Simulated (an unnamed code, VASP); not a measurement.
MgO: VASP beside the unnamed code

Contents of INCAR:

```
SYSTEM = MgO
PREC = Accurate
ENCUT = 600
EDIFF = 1E-6
ISMEAR = 0
SIGMA = 0.05
LREAL = .FALSE.
LASPH = .TRUE.
NELM = 120
ALGO = Normal
ISIF = 2
LWAVE = .FALSE.
LCHARG = .FALSE.
GGA = CA
NBANDS = 15
GGA_COMPAT = .FALSE.
```

File KPOINTS:

```
regular mesh
0
G
  10 10 10
  0 0 0
```

File POSCAR:

```
MgO
1.0
    0.0266893750      2.1351500000      2.1351500000
    2.1351500000      0.0266893750      2.1351500000
    2.1618393750      2.1618393750      0.0000000000
Mg O
1 1
Direct
    0.0000000000      0.0000000000      0.0000000000
    0.5000000000      0.5000000000      0.5000000000
```

Input for the unnamed code:

```yaml
crystal:
  lattice:
    - [0.026689375, 2.13515, 2.13515]
    - [2.13515, 0.026689375, 2.13515]
    - [2.161839375, 2.161839375, 0.0]
  atoms:
    - { symbol: Mg, position: [0.0, 0.0, 0.0] }
    - { symbol: O, position: [0.5, 0.5, 0.5] }
basis:
  ecutwfc: 420
kpoints:
  mp_grid: { grid: [10, 10, 10] }
hamiltonian:
  xc: lda
scf:
  occupations: { method: gaussian, width: 0.05 }
output:
  forces: true
  stress: true
  eigenvalues: true
```

Change from the starting cell: strain +0.0250 x Voigt [0, 0, 0, 0, 0, 1], atoms carried along.

Alike in both runs: task single point; functional LDA; k mesh 10 × 10 × 10; occupations gaussian, width 0.05 eV; no spin polarisation.

|  | VASP | unnamed code |
| --- | --- | --- |
| version | VASP 6.6.1 | unnamed code |
| potentials or method | VASP PAW LDA potentials, release 64 (Mg_sv, O), cutoff 600 eV | scalar-relativistic, plane waves, PAW |
| valence electrons in the cell | 16 | 16 |

```tsv
	VASP	unnamed code	unnamed code less VASP
gap on the k mesh at the Fermi level (eV)	4.19	4.17	-0.024
least direct gap on the mesh (eV)	4.19	4.17	-0.024
```

LDA's correlation is that of Perdew and Zunger in VASP and of Perdew and Wang (1992) in the unnamed code.

Noted on VASP's run: the cutoff is short for stress, so the pressure is rough.

Checking the settings:

There is a fault in the input of the VASP run above. ENCUT = 600 eV leaves little margin over the default cutoff (ENMAX) of the Mg_sv potential. An incomplete basis shows most in the stress, where it acts as a false pressure (Pulay stress), and so also in a relaxed cell. The usual choice for stresses is about 1.3 times the largest ENMAX.

The run was repeated with this line in the INCAR, all else as before:

```
ENCUT = 650
```

|  | first run | second run |
| --- | --- | --- |
| pressure (GPa) | -11.43 | -11.76 |
| gap on the k mesh (eV) | 4.19 | 4.19 |

With the change the pressure falls by 0.33 GPa. As far as this setting goes, the second run's values are the better ones. The other settings and the input cell are as before, and weren't tested.

Both runs used VASP 6.6.1, the later one in a build with local bug fixes that don't change this comparison.

Launch command of the VASP run:

```sh
cat potpaw_LDA.64/Mg_sv/POTCAR potpaw_LDA.64/O/POTCAR > POTCAR
mpirun -np 1 vasp_std > vasp.out
```
